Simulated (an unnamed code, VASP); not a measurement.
# Cross-check of ZnW (W-Zn stack, (111) layers) between VASP and the unnamed code, part 2 of 2

Aim: how closely do two programs agree when they are given the same cell, functional and k mesh? Of the first pair: The structure shown is the start of the unnamed-code relaxation below; VASP solves that cell, so the two are compared at the walk's first step.

VASP 6.6.1 and the unnamed code.

So far. Step 4 (Differences): The forces differ by 15 meV/Å r.m.s., which is 11.7 % of the r.m.s. force of 0.127 eV/Å (both taken over all components). Where the cell holds vacuum, a pressure given here is an average over it and none of the material. Step 5 (unnamed code: relaxation, PBEsol): This is the run of step 2 again, met here at its other cell.

**6. VASP: single point, PBEsol, relaxed cell, pair 2**

Level of this step: PBEsol; plane waves and PAW (W, Zn) (VASP).

The same cell, functional, mesh and smearing now go to VASP, with its own data sets.

INCAR reads:

```
SYSTEM = ZnW
PREC = Accurate
ENCUT = 520
EDIFF = 1E-06
NELM = 120
ISMEAR = 0
SIGMA = 0.1
LREAL = .FALSE.
ALGO = Normal
GGA = PS
NBANDS = 15
LASPH = .TRUE.
LORBIT = 11
LWAVE = .FALSE.
LCHARG = .FALSE.
ISIF = 2
LDIPOL = .TRUE.
IDIPOL = 3
DIPOL = 0.5 0.5 0.234
LVHAR = .TRUE.
GGA_COMPAT = .FALSE.
NELMDL = -8
KPAR = 2
```

POSCAR reads:

```
ZnW
1.0
    2.6318481490      0.0000000000      0.0000000000
   -1.3159240745      2.2792473559      0.0000000000
    0.0000000000      0.0000000000     28.3331198725
W Zn
1 1
Direct
    0.0000000000      0.0000000000      0.1923362469
    0.3333333333      0.6666666667      0.2758988101
```

KPOINTS reads:

```
Automatic mesh
0
Gamma
12 12 1
0 0 0
```

The projector-augmented-wave data sets are W and Zn (PBE family, release 64).

The run is started by

```
$ mpirun -np 2 vasp_std
```

Numbers of over 12 decimals in the logs are rounded to 6 here.

The program printed:

```text
[banner, memory and clock lines left out]
running    2 mpi-ranks, on    1 nodes
[...]
[... a notice as in an earlier step ...]

 LDA part: xc-table for (Slater+PW92), standard interpolation
 POSCAR, INCAR and KPOINTS ok, starting setup
[...]
entering main loop
       N       E                     dE             d eps       ncg     rms          rms(c)
DAV:   1     0.848788003511E+02    0.84879E+02   -0.72101E+03   570   0.957E+02
DAV:   2    -0.796897363693E+01   -0.92848E+02   -0.88311E+02   780   0.205E+02
DAV:   3    -0.141922342955E+02   -0.62233E+01   -0.61029E+01   738   0.602E+01
DAV:   4    -0.143204260702E+02   -0.12819E+00   -0.12796E+00   671   0.827E+00
[...]
DAV:  24    -0.132629111908E+02   -0.15303E-05   -0.32451E-08   523   0.103E-03    0.366E-04
DAV:  25    -0.132629131185E+02   -0.19277E-05   -0.63994E-08   467   0.561E-04    0.271E-04
DAV:  26    -0.132629138764E+02   -0.75793E-06   -0.26577E-08   495   0.984E-04
   1 F= -.13262914E+02 E0= -.13256341E+02  d E =-.131458E-01
```

From OUTCAR (step 6):

```text
  Total       -0.3044663     -0.3044663     -0.0285093      0.0000000      0.0000000      0.0000000
  in kB       -2.8701404     -2.8701404     -0.2687514      0.0000000      0.0000000      0.0000000
  external PRESSURE =      -2.0030107 kB  Pullay stress =       0.0000000 kB

 POSITION                                       TOTAL-FORCE (eV/Angst)
 -----------------------------------------------------------------------------------
      0.00000      0.00000      5.44949         0.000000     -0.000000      0.009725
     -0.00000      1.51950      7.81707        -0.000000      0.000000     -0.009725
 -----------------------------------------------------------------------------------
    total drift:                               -0.000001      0.000001      0.000149

  FREE ENERGIE OF THE ION-ELECTRON SYSTEM (eV)
  ---------------------------------------------------
  free  energy   TOTEN  =       -13.2629138764 eV

  energy  without entropy=      -13.2497680937  energy(sigma->0) =      -13.25634099

[... 1 part as in an earlier step ...]

[... 2 further parts left out ...]
[key lines of the parts left out:]
E-fermi :  -3.3430
```

The run ends at a pressure of -0.20 GPa, with forces up to 0.0097 eV/Å.

**7. Comparison**

What differs besides the data sets and the points named for the pairs above, as far as they apply: the data sets hold 26 valence electrons in the unnamed code (on its PAW soft_1 files) and 18 in VASP. Total energies have different zeros and are not compared.

The largest component of a force difference here is 10 meV/Å. Where the cell holds vacuum, a pressure given here is an average over it and none of the material.

**8. VASP: zone-centre phonons, PBEsol**

Second derivatives magnify differences that forces hide, and they need a tight electronic threshold.

Changes to INCAR since step 6:

```diff
@@ -2,7 +2,7 @@
 PREC = Accurate
-ENCUT = 520
-EDIFF = 1E-06
+ENCUT = 600
+EDIFF = 1E-08
 NELM = 120
-ISMEAR = 0
-SIGMA = 0.1
+ISMEAR = 1
+SIGMA = 0.2
 LREAL = .FALSE.
@@ -20,2 +20,3 @@
 LVHAR = .TRUE.
+IBRION = 8
 GGA_COMPAT = .FALSE.
```

POSCAR reads:

```
ZnW
1.0
    2.6311600640      0.0000000000      0.0000000000
   -1.3155800320      2.2786514568      0.0000000000
    0.0000000000      0.0000000000     28.3331198725
W Zn
1 1
Direct
    0.0000000000      0.0000000000      0.1923142922
    0.3333333333      0.6666666667      0.2759207648
```

KPOINTS reads:

```
Automatic mesh
0
Gamma
8 8 1
0 0 0
```

The run is started by

```
$ mpirun -np 2 vasp_std
```

The program printed:

```text
[... set-up lines as in an earlier step ...]
 entering main loop
       N       E                     dE             d eps       ncg     rms          rms(c)
DAV:   1     0.926007749912E+02    0.92601E+02   -0.77936E+03   300   0.107E+03
DAV:   2    -0.664096888724E+01   -0.99242E+02   -0.92658E+02   370   0.222E+02
DAV:   3    -0.140916516163E+02   -0.74507E+01   -0.70807E+01   412   0.634E+01
DAV:   4    -0.143508403919E+02   -0.25919E+00   -0.23576E+00   328   0.106E+01
[...]
DAV:  29    -0.132998770396E+02   -0.37898E-07   -0.57594E-10   276   0.104E-04    0.558E-05
DAV:  30    -0.132998770588E+02   -0.19289E-07   -0.27577E-10   269   0.839E-05    0.235E-05
DAV:  31    -0.132998770655E+02   -0.66880E-08   -0.11857E-10   276   0.721E-05
   1 F= -.13299877E+02 E0= -.13298905E+02  d E =-.291655E-02
 Linear response reoptimize wavefunctions to high precision
DAV:   1    -0.132998770675E+02   -0.19327E-08    0.42134E-11   262   0.394E-05
DAV:   2    -0.132998770674E+02    0.38199E-10    0.66400E-11   283   0.817E-06
 Linear response DOF=           4
 Linear response progress:
[...]
RMM:   9    -0.199462768176E+00    0.19182E-06   -0.84969E-11  1961   0.125E-04    0.108E-05
RMM:  10    -0.199462744383E+00    0.23792E-07    0.16549E-10  2020   0.440E-05    0.453E-06
RMM:  11    -0.199462750228E+00   -0.58445E-08    0.43519E-10  1857   0.175E-05    0.191E-06
 first order change of Fermi-energy  -0.20795E-02
 force on displaced ion       2 direction 1 :  -1.005   0.001  -0.002
 Linear response progress:
  Degree of freedom:   4/  4
       N       E                     dE             d eps       ncg     rms          rms(c)
RMM:   1    -0.277565363322E+00   -0.27757E+00    0.64894E-01   516   0.403E+00
RMM:   2    -0.289512533623E+00   -0.11947E-01   -0.20598E-02   505   0.108E+00    0.721E-01
RMM:   3    -0.285882485697E+00    0.36300E-02   -0.16158E-01   549   0.201E+00    0.101E+00
RMM:   4    -0.225174535480E+00    0.60708E-01   -0.33023E-02   439   0.153E+00    0.113E-01
[...]
RMM:  21    -0.225641268535E+00   -0.17589E-06    0.34220E-09   572   0.151E-05    0.167E-06
RMM:  22    -0.225641318565E+00   -0.50030E-07    0.10417E-09   526   0.892E-06    0.888E-07
RMM:  23    -0.225641323886E+00   -0.53204E-08    0.12247E-09   519   0.551E-06    0.297E-07
 first order change of Fermi-energy  -0.11252E+00
 force on displaced ion       2 direction 3 :  -0.000  -0.000   5.847
 Linear response finished
```

Parts of OUTCAR (step 8):

```text
  Total       -0.0025582     -0.0025582     -0.0547964      0.0000000      0.0000000     -0.0000000
  in kB       -0.0241282     -0.0241282     -0.5168244      0.0000000      0.0000000     -0.0000000
  external PRESSURE =      -0.1883603 kB  Pullay stress =       0.0000000 kB

 POSITION                                       TOTAL-FORCE (eV/Angst)
 -----------------------------------------------------------------------------------
      0.00000      0.00000      5.44886        -0.000000      0.000000      0.020188
     -0.00000      1.51910      7.81770         0.000000      0.000000     -0.020188
 -----------------------------------------------------------------------------------
    total drift:                                0.000000      0.000000     -0.000042

[... 2 further parts left out ...]
```

Energies printed during the response cycles are not total energies of the cell.

**9. The unnamed code: zone-centre phonons, PBEsol**

The same cell, functional, mesh and smearing now go to the unnamed code, which takes its cutoff from its data sets.

The cell is taken from a series of runs on this material, whose earlier steps may have relaxed, scaled, displaced or heated it; both programs get it as it stands.

input.yaml reads:

```yaml
crystal:
  lattice:
    - [2.631160064, 0.0, 0.0]
    - [-1.315580032, 2.2786514568, 0.0]
    - [0.0, 0.0, 28.3331198725]
  atoms:
    - { symbol: W, position: [0.0, 0.0, 0.1923142922] }
    - { symbol: Zn, position: [0.3333333333, 0.6666666667, 0.2759207648] }
  periodic: [true, true, false]
kpoints:
  mp_grid: { grid: [8, 8, 1] }
hamiltonian:
  xc: pbesol
  pseudopotentials: { kind: paw, paw: { folder: soft_1 }, xc_functional: pbe }
scf:
  occupations: { method: methfessel_paxton, width: 0.2 }
output:
  eigenvalues: true
phonons:
  method: dfpt
  qmesh: [2, 2, 1]
  temperatures: { t_max: 1000, t_step: 50 }
  qpath:
    path:
      - [0.0, 0.0, 0.0]
      - [0.5, 0.0, 0.0]
      - [0.33333333, 0.33333333, 0.0]
      - [0.0, 0.0, 0.0]
    npoints: 10
```

The run is started by

```
$ dft run input.yaml --threads 4 --pin off --max-ram 20480MiB --backend cpu --events-out ev --progress --plain --runs-dir out
```

The program printed:

```text
[...]
Crystal: 2 atoms, lattice volume = 169.871 Å³
Basis set: ecut = 420 eV, 3425 PW (Γ), exchange–correlation on 36×36×384 points (8 copies of the dense FFT grid, shifted against one another)
Bands: 17, of which v1, the nominal top of the filled ones, is band 13 counted from 1 (12 counted from 0)
Symmetry: 6 space group operations
k-points: 10 of 64 (time reversal used)
[...]
largest difference from the sums on the solved wave vectors: F 1.29e-1 eV, S 1.81e-4 and C_V 5.24e-5 eV/K
  zero-point energy: 0.047469 eV/cell   skipped modes (ω ≤ 0): 16, of them read as no rigid motion or as one in doubt: 13 (1.378e-1 modes/cell left out, lowest -17.48 cm⁻¹)   left out of the sums: 2.36e-2 of the cell's modes: C_V's classical limit lies that fraction below 3 k_B per atom; for a crystal, a wire or a layer, F and S can be off by more, and a phonons.interpolated_qmesh denser along its periods is the remedy for the sampling
[key lines of the parts left out:]
SCF converged after 14 iterations
Free energy (F): -13536.325499 eV
Fermi energy:    -5.338557 eV
```

It took 21 s on 4 threads of Arm Neoverse V1, shared host; peak memory 0.66 GiB.

**10. Side by side**

What differs besides the data sets and the points named for the pairs above, as far as they apply: VASP's run holds the zone centre alone; the data sets hold 26 valence electrons in the unnamed code (on its PAW soft_1 files) and 18 in VASP; the cutoff is 420 eV in the unnamed code and 600 eV in VASP. Total energies have different zeros and are not compared.

Both answers:

```csv
quantity,unnamed code,VASP,difference
frequency 1 of the sorted lists (cm⁻¹),0.0,-157.6,+157.6
```

That frequency is where the two lists differ most. Here are all the zone-centre modes by rising frequency (cm⁻¹; imaginary ones negative). Three are rigid translations and should lie at zero:

```csv
program,modes
unnamed code,"0.0, 0.0, 0.0, 74.2, 74.2, 156.6"
VASP,"-157.6, -0.5, -0.5, 75.0, 75.0, 120.8"
```

Not compared: the zone-centre modes one by one (VASP has an acoustic mode far from zero). Where the cell holds vacuum, a pressure given here is an average over it and none of the material.

**11. Results**

| Property | Result |
| --- | --- |
| r.m.s. force difference (single point, PBEsol, start cell, pair 1) | 15 meV/Å |
| r.m.s. force difference (single point, PBEsol, relaxed cell, pair 2) | 5.7 meV/Å |
| difference in frequency 1 of the sorted lists (zone-centre phonons, PBEsol) | 158 cm⁻¹ |

What this shows: The r.m.s. force difference is 15 meV/Å (single point, PBEsol, start cell, pair 1), beyond the 12 meV/Å picked in this series as the mark of a large difference. The data sets hold unlike numbers of valence electrons (26 in the unnamed code and 18 in VASP), so part of the differences may come from the potentials. What causes the difference of the single point, PBEsol, start cell, pair 1 pair stays open here. What causes the difference of the zone-centre phonons, PBEsol pair stays open here. 1 further pair of this series is not shown here. Such differences can come from data sets, numerical settings and the points named under the comparisons, not from the functional's error against experiment.

**Correction: the dipole correction in a response run**

The input of VASP's phonon run in step 8 combines linear response (IBRION = 8) with the dipole correction (LDIPOL). VASP doesn't warn of that, but in this version the combination can spoil the modes that move atoms along the normal. The modes show it: a free slab can be moved in any direction at no cost, so three of them must be zero, yet only two lie within 10 cm⁻¹ of zero.

The rerun leaves the dipole correction out. Changes to INCAR:

```diff
-LDIPOL = .TRUE.
-IDIPOL = 3
-DIPOL = 0.5 0.5 0.234
-LVHAR = .TRUE.
```

Before and after:

| run | LDIPOL |
| --- | --- |
| first run | on |
| rerun | off |
| finite displacements | on |

The modes in cm⁻¹, with imaginary ones negative and each column sorted, so that a row need not be the same vibration throughout:

| no. | first run | rerun | finite displacements | unnamed code, unchanged |
| --- | --- | --- | --- | --- |
| 1 | -157.6 | -0.5 | -0.4 | 0.0 |
| 2 | -0.5 | -0.5 | -0.4 | 0.0 |
| 3 | -0.5 | 0.0 | -0.1 | 0.0 |
| 4 | 75.0 | 74.9 | 74.8 | 74.2 |
| 5 | 75.0 | 74.9 | 74.8 | 74.2 |
| 6 | 120.8 | 157.3 | 157.2 | 156.6 |

Finite displacements (IBRION = 6) are an independent check, and do work with the dipole correction. Row by row, the rerun and that check differ by at most 0.2 cm⁻¹. The first run was on 2 MPI ranks of Intel Xeon Platinum 8559C (Emerald Rapids), shared host. The new runs used another build of VASP 6.6.1, on 2 MPI ranks of AMD EPYC (Zen 4) in a virtual machine, shared host.

Row by row, the first run and the rerun differ most at no. 1 (-157.6 against -0.5 cm⁻¹) and no. 6 (120.8 against 157.3 cm⁻¹). Row by row, the rerun and the unnamed code differ by at most 0.8 cm⁻¹. These values supersede the first ones. Other numbers and conclusions above still rest on the first settings, and may be off too.

[Lines on the potential files, build, host, timing and source positions are cut from VASP's logs without a mark.]

[Logs are printed without paths, hosts, clocks, repeated set-up lines and the standing remarks that a program may print on its own settings, such as how far it seeks lower states.]

[Hosts, paths, dates, database ids (printed as entryN), source tags and the programs' standing remarks are cut or masked in the printed files.]

[VASP runs that did not converge can be left out without a line of their own.]
